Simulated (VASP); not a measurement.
# Lattice of P2W, functional by functional, part 2 of 2 (continued)

How much does the relaxed cell of P2W depend on the functional? The starting structure is a measured crystal structure from the Crystallography Open Database. The first relaxation on each setting starts from this cell expanded by 3 % in volume.

VASP 6.6.1.

Results so far: PBEsol 14.46 Å³ an atom; LDA 14.26 Å³ an atom; PBE 14.85 Å³ an atom.

### Step 7. Relaxation with PBEsol+U (W d 6.2 eV)

The U is chosen by hand, not computed for this crystal, and pushes the named shell towards whole occupations.

Edit INCAR of step 6 so:

```diff
@@ -9,5 +9,12 @@
 ALGO = Normal
-METAGGA = R2SCAN
+GGA = PS
+NBANDS = 22
+LDAU = .TRUE.
+LDAUTYPE = 2
+LDAUL = 2 -1
+LDAUU = 6.2 0
+LDAUJ = 0 0
+LDAUPRINT = 1
 LASPH = .TRUE.
-NBANDS = 22
+LMAXMIX = 4
 LORBIT = 11
```

File POSCAR:

```
P2W
1.0
    3.1962376816      0.0000000000      0.0000000000
    0.0000000000      0.0000000000      5.0224428065
    1.5981188408     -5.6352006229      0.0000000000
W P
2 4
Direct
    0.9068600000      0.5000000000      0.1862800000
    0.0931400000      0.0000000000      0.8137200000
    0.7020000000      0.3003000000      0.5960000000
    0.2980000000      0.8003000000      0.4040000000
    0.5701000000      0.6167000000      0.8598000000
    0.4299000000      0.1167000000      0.1402000000
```

KPOINTS is that of step 6.

Launch:

```sh
$ mpirun -np 8 vasp_std
```

The log of the run:

```text
[... set-up lines as in an earlier step ...]
 entering main loop
       N       E                     dE             d eps       ncg     rms          rms(c)
DAV:   1     0.110504699768E+03    0.11050E+03   -0.12710E+04  5456   0.115E+03
DAV:   2    -0.322444816276E+02   -0.14275E+03   -0.13456E+03  7352   0.242E+02
DAV:   3    -0.410961130521E+02   -0.88516E+01   -0.84730E+01  7512   0.535E+01
DAV:   4    -0.413373112880E+02   -0.24120E+00   -0.23905E+00  7688   0.100E+01
[...]
DAV:  65    -0.122312329213E+05   -0.74780E+04   -0.96509E+02  8186   0.240E+03    0.326E+04
DAV:  66    -0.167847069191E+05   -0.45535E+04   -0.33322E+02  7370   0.100E+03    0.320E+04
DAV:  67    -0.134638891077E+05    0.33208E+04   -0.51900E+05  8202   0.557E+03    0.909E+03
 -----------------------------------------------------------------------------
|                                                                             |
|     EEEEEEE  RRRRRR   RRRRRR   OOOOOOO  RRRRRR      ###     ###     ###     |
|     E        R     R  R     R  O     O  R     R     ###     ###     ###     |
|     E        R     R  R     R  O     O  R     R     ###     ###     ###     |
|     EEEEE    RRRRRR   RRRRRR   O     O  RRRRRR       #       #       #      |
|     E        R   R    R   R    O     O  R   R                               |
|     E        R    R   R    R   O     O  R    R      ###     ###     ###     |
|     EEEEEEE  R     R  R     R  OOOOOOO  R     R     ###     ###     ###     |
|                                                                             |
|     ERROR FEXCP: supplied Exchange-correletion table                        |
|      is too small, maximal index : 5568                                     |
|                                                                             |
|       ---->  I REFUSE TO CONTINUE WITH THIS SICK JOB ... BYE!!! <----       |
|                                                                             |
 -----------------------------------------------------------------------------

1
1
1
1
1
1
1
1
```

The job ended after 2.1 min (8 MPI ranks).

VASP stopped with this message: “ERROR FEXCP: supplied Exchange-correletion table is too small, maximal index : 5568”.

### Step 8. Relaxation with LDA+U (W d 6.2 eV)

Edit INCAR of step 7 so:

```diff
@@ -9,3 +9,3 @@
 ALGO = Normal
-GGA = PS
+GGA = CA
 NBANDS = 22
```

POSCAR is that of step 7.

KPOINTS is that of step 7.

Potentials, in the order of the species: W and P (LDA family, release 64).

Launch:

```sh
$ mpirun -np 8 vasp_std
```

The log of the run:

```text
[... set-up lines as in an earlier step ...]
 entering main loop
       N       E                     dE             d eps       ncg     rms          rms(c)
DAV:   1     0.105848654432E+03    0.10585E+03   -0.12752E+04  5456   0.114E+03
DAV:   2    -0.346170818531E+02   -0.14047E+03   -0.13277E+03  7164   0.226E+02
DAV:   3    -0.429522015138E+02   -0.83351E+01   -0.79915E+01  7536   0.513E+01
DAV:   4    -0.431410920674E+02   -0.18889E+00   -0.18736E+00  7492   0.823E+00
[...]
DAV:  98    -0.403246820776E+02   -0.17589E-01   -0.25319E-02  7604   0.142E+00    0.101E+01
DAV:  99    -0.403310866278E+02   -0.64046E-02   -0.27828E-03  7050   0.504E-01    0.102E+01
DAV: 100    -0.403262747984E+02    0.48118E-02   -0.14688E-03  6430   0.411E-01
 -----------------------------------------------------------------------------
|                                                                             |
|           W    W    AA    RRRRR   N    N  II  N    N   GGGG   !!!           |
|           W    W   A  A   R    R  NN   N  II  NN   N  G    G  !!!           |
[...]
-----------------------------------------------------------------------------
|                                                                             |
|     EEEEEEE  RRRRRR   RRRRRR   OOOOOOO  RRRRRR      ###     ###     ###     |
|     E        R     R  R     R  O     O  R     R     ###     ###     ###     |
|     E        R     R  R     R  O     O  R     R     ###     ###     ###     |
|     EEEEE    RRRRRR   RRRRRR   O     O  RRRRRR       #       #       #      |
|     E        R   R    R   R    O     O  R   R                               |
|     E        R    R   R    R   O     O  R    R      ###     ###     ###     |
|     EEEEEEE  R     R  R     R  OOOOOOO  R     R     ###     ###     ###     |
|                                                                             |
|     ERROR FEXCP: supplied Exchange-correletion table                        |
|      is too small, maximal index : 4198                                     |
|                                                                             |
|       ---->  I REFUSE TO CONTINUE WITH THIS SICK JOB ... BYE!!! <----       |
|                                                                             |
 -----------------------------------------------------------------------------

1
1
1
1
1
1
1
1
```

It took 6.2 min on 8 MPI ranks.

VASP stopped with this message: “ERROR FEXCP: supplied Exchange-correletion table is too small, maximal index : 4198”.

### Step 9. Relaxation with r2SCAN + rVV10

rVV10 adds a nonlocal correlation energy for dispersion. This run starts from the cell of an earlier relaxation, which isn't shown; the restart sets up the plane waves anew.

File INCAR:

```
SYSTEM = P2W
PREC = Accurate
ENCUT = 450
EDIFF = 1E-06
NELM = 100
ISMEAR = 0
SIGMA = 0.05
LREAL = .FALSE.
ALGO = Normal
METAGGA = R2SCAN
LUSE_VDW = .TRUE.
IVDW_NL = 2
BPARAM = 11.95
CPARAM = 0.0093
LASPH = .TRUE.
NBANDS = 22
LORBIT = 11
LWAVE = .FALSE.
LCHARG = .FALSE.
KPAR = 8
IBRION = 2
NSW = 50
ISIF = 3
EDIFFG = -0.006
```

File POSCAR:

```
P2W
1.0
    3.1696130580      0.0000000000      0.0000000000
    0.0000000000      0.0000000000      4.9700215320
    1.5848065290     -5.5777491003      0.0000000000
W P
2 4
Direct
    0.9064801225      0.4992273283      0.1870397550
    0.0935198775      0.9992273283      0.8129602450
    0.7009749002      0.3006285116      0.5980501995
    0.2990250998      0.8006285116      0.4019498005
    0.5696152550      0.6171441601      0.8607694901
    0.4303847450      0.1171441601      0.1392305099
```

KPOINTS is that of step 8.

The projector-augmented-wave data sets are W and P (PBE family, release 64).

Launch:

```sh
$ mpirun -np 8 vasp_std
```

The log of the run:

```text
[banner, memory and clock lines left out]
running    8 mpi-ranks, on    1 nodes
[...]
[... a notice as in an earlier step ...]

|                                                                             |
|               ----> ADVICE to this user running VASP <----                  |
|                                                                             |
|     You have switched on vdW-DFT.                                           |
|     This routine was written and supplied by Jiri Klimes. We recommend      |
|     that you carefully read and cite the following publications:            |
|       J. Klimes, D.R. Bowler, A. Michelides                                 |
|          J. Phys.: Cond Matt. 22 022201 (2010)                              |
|       J. Klimes, D.R. Bowler, A. Michelides                                 |
|          Phys. Rev. B. 83, 195131 (2011)                                    |
|     and references therein.                                                 |
[...]
Total rVV10 correction in eV:      0.3752434    44.5718845
Total rVV10 correction in eV:      0.3752434    44.5718845
Total rVV10 correction in eV:      0.3752434    44.5718845
DAV:   2    -0.140890164448E+03    0.16937E-06   -0.65605E-06  6848   0.166E-02
Total rVV10 correction in eV:      0.3751730    44.5718845
Total rVV10 correction in eV:      0.3751730    44.5718845
Total rVV10 correction in eV:      0.3751730    44.5718845
Total rVV10 correction in eV:      0.3751730    44.5718845
Total rVV10 correction in eV:      0.3751730    44.5718845
Total rVV10 correction in eV:      0.3751730    44.5718845
Total rVV10 correction in eV:      0.3751730    44.5718845
Total rVV10 correction in eV:      0.3751730    44.5718845
Total rVV10 correction in eV:      0.3751935    44.5718845
Total rVV10 correction in eV:      0.3751935    44.5718845
Total rVV10 correction in eV:      0.3751935    44.5718845
Total rVV10 correction in eV:      0.3751935    44.5718845
Total rVV10 correction in eV:      0.3751935    44.5718845
Total rVV10 correction in eV:      0.3751935    44.5718845
Total rVV10 correction in eV:      0.3751935    44.5718845
Total rVV10 correction in eV:      0.3751935    44.5718845
   3 F= -.14089016E+03 E0= -.14088957E+03  d E =-.123838E-05
[...]
reached required accuracy - stopping structural energy minimisation
```

It took 4 min on 8 MPI ranks; peak memory 3.4 GiB.

Parts of OUTCAR (step 9):

```text
  Total       -0.0172136     -0.0139338     -0.0135081      0.0000000      0.0000000      0.0000000
  in kB       -0.3138145     -0.2540221     -0.2462608      0.0000000      0.0000000      0.0000000
  external PRESSURE =      -0.2713658 kB  Pullay stress =       0.0000000 kB

 POSITION                                       TOTAL-FORCE (eV/Angst)
 -----------------------------------------------------------------------------------
      3.16968     -1.04341      2.48133         0.000000     -0.000925      0.000130
      1.58484     -4.53499      4.96649         0.000000      0.000925      0.000130
      3.16968     -3.33613      1.49425        -0.000000     -0.000035      0.001452
      1.58484     -2.24228      3.97941        -0.000000      0.000035      0.001452
      3.16968     -4.80172      3.06737         0.000000     -0.000946     -0.001582
      1.58484     -0.77668      0.58221        -0.000000      0.000946     -0.001582
 -----------------------------------------------------------------------------------
    total drift:                                0.000000     -0.000000     -0.000732

  FREE ENERGIE OF THE ION-ELECTRON SYSTEM (eV)
  ---------------------------------------------------
  free  energy   TOTEN  =      -140.8901644483 eV

  energy  without entropy=     -140.8889727513  energy(sigma->0) =     -140.88956860

[... 2 parts as in an earlier step ...]

[... 2 further parts left out ...]
[key lines of the parts left out:]
E-fermi :   9.1685
```

With r2SCAN + rVV10 the relaxed cell holds 14.647 Å³ an atom, +0.07 % against the measured cell, with a = 3.170 Å, b = 11.157 Å and c = 4.970 Å. That is +1.32 % from PBEsol.

### Step 10. Comparison

| level | ended | volume (Å³/atom) | against the measured cell (%) | a (Å) | b (Å) | c (Å) | pressure left (GPa) | core minutes |
| --- | --- | --- | --- | --- | --- | --- | --- | --- |
| PBEsol | converged | 14.456 | -1.24 | 3.1462 | 11.1422 | 4.9486 | 0.0 | 22.7 |
| LDA | converged | 14.261 | -2.57 | 3.1312 | 11.0906 | 4.928 | 0.04 | 19.7 |
| PBE | converged | 14.846 | 1.42 | 3.181 | 11.2121 | 4.995 | 0.01 | 15.7 |
| PBEsol + D3(BJ) | converged | 14.053 | -3.99 | 3.1142 | 11.063 | 4.8948 | -0.04 | 24.9 |
| r2SCAN | converged | 14.708 | 0.48 | 3.1755 | 11.1652 | 4.9781 | 0.02 | 78.3 |
| PBEsol+U (W d 6.2 eV) | stopped by VASP | - | - | - | - | - | - | 16.8 |
| LDA+U (W d 6.2 eV) | stopped by VASP | - | - | - | - | - | - | 49.5 |
| r2SCAN + rVV10 | converged | 14.647 | 0.07 | 3.1697 | 11.1568 | 4.9703 | -0.03 | 146.0 |

Core minutes are wall time times ranks, summed over the relaxations behind a row (those for a bulk modulus apart), on shared hosts.

### Step 11. Results

| Quantity | Value |
| --- | --- |
| volume, PBEsol | 14.46 Å³/atom |
| volume, LDA | 14.26 Å³/atom |
| volume, PBE | 14.85 Å³/atom |
| volume, PBEsol + D3(BJ) | 14.05 Å³/atom |
| volume, r2SCAN | 14.71 Å³/atom |
| volume, r2SCAN + rVV10 | 14.65 Å³/atom |

In words: Across 6 levels the volume of P2W spans 5.6 %, from 14.05 Å³ an atom (PBEsol + D3(BJ)) to 14.85 Å³ (PBE). Against the measured volume of the starting structure, r2SCAN + rVV10 comes nearest (+0.1 %) and PBEsol + D3(BJ) lies farthest (-4.0 %). The measured cell holds zero-point expansion and, unless it was taken cold, thermal expansion, which the runs lack, so small differences decide nothing. Adding D3(BJ) to PBEsol changes the volume by -2.8 %. Adding rVV10 to r2SCAN changes the volume by -0.4 %. Spin-orbit coupling is left out of all runs, which can matter with elements this heavy. All runs keep the symmetry of the start, so they can't find a distortion of lower symmetry. No result to use came from PBEsol+U (W d 6.2 eV) and LDA+U (W d 6.2 eV). Further runs on this material are not shown.

### Mending the failed run

The cell relaxation in step 7 stopped with an error:

```text
|     ERROR FEXCP: supplied Exchange-correletion table                        |
|      is too small, maximal index : 5568                                     |
```

The new tries, beside the failed run:

| run | outcome | wall time |
| --- | --- | --- |
| first run | stopped with an error | 2.1 min |
| the same settings | stopped with an error | 3 min |
| gentler mixing of the density and more electronic steps | stopped with an error | 6.8 min |
| the data sets W_sv_GW + P_GW at 520 eV and more electronic steps | converged after 11 ionic steps | 4.7 min |

The first run was on 8 MPI ranks of AMD EPYC 7R43 (Zen 3), shared host. The new runs used another build of VASP 6.6.1, on 8 MPI ranks of AMD EPYC (Zen 3) in a virtual machine, shared host. The input that worked differs from the first in these lines:

```diff
-ENCUT = 450
+ENCUT = 520
-NELM = 100
+NELM = 300
-NBANDS = 22
```

Started by `mpirun -np 8 vasp_std`, it ends with:

```text
DAV:   1    -0.445053962325E+02   -0.61649E-05   -0.68602E-04  7152   0.199E-01    0.426E-02
DAV:   2    -0.445054002918E+02   -0.40593E-05   -0.60909E-05  9920   0.559E-02    0.291E-02
DAV:   3    -0.445053996987E+02    0.59311E-06   -0.59302E-06  8148   0.178E-02
  11 F= -.44505400E+02 E0= -.44504810E+02  d E =-.100205E-04
 trial-energy change:   -0.000010  1 .order   -0.000010   -0.000018   -0.000001
 step:   0.9076(harm=  0.9076)  dis= 0.00072  next Energy=   -44.505399 (dE=-0.958E-05)
 reached required accuracy - stopping structural energy minimisation
```

Among its results: energy -44.5048 eV; no gap; volume 14.900 Å³/atom; lattice constant a 3.203 Å; lattice constant b 11.205 Å; lattice constant c 4.981 Å. The run that converged has the data sets W_sv_GW and P_GW in place of W and P. Gentler mixing on the first data sets didn't help. The new run's energies have another zero than those of runs on the first data sets. A cycle that is hard to converge can have several self-consistent states close together, and this doesn't show that it found the lowest.

[Lines on the potential files, build, host, timing and source positions are cut from VASP's logs without a mark.]

[Logs are printed without paths, hosts, clocks, repeated set-up lines and the standing remarks that a program may print on its own settings, such as how far it seeks lower states.]

[Hosts, paths, dates, database ids (printed as entryN), source tags and the programs' standing remarks are cut or masked in the printed files.]
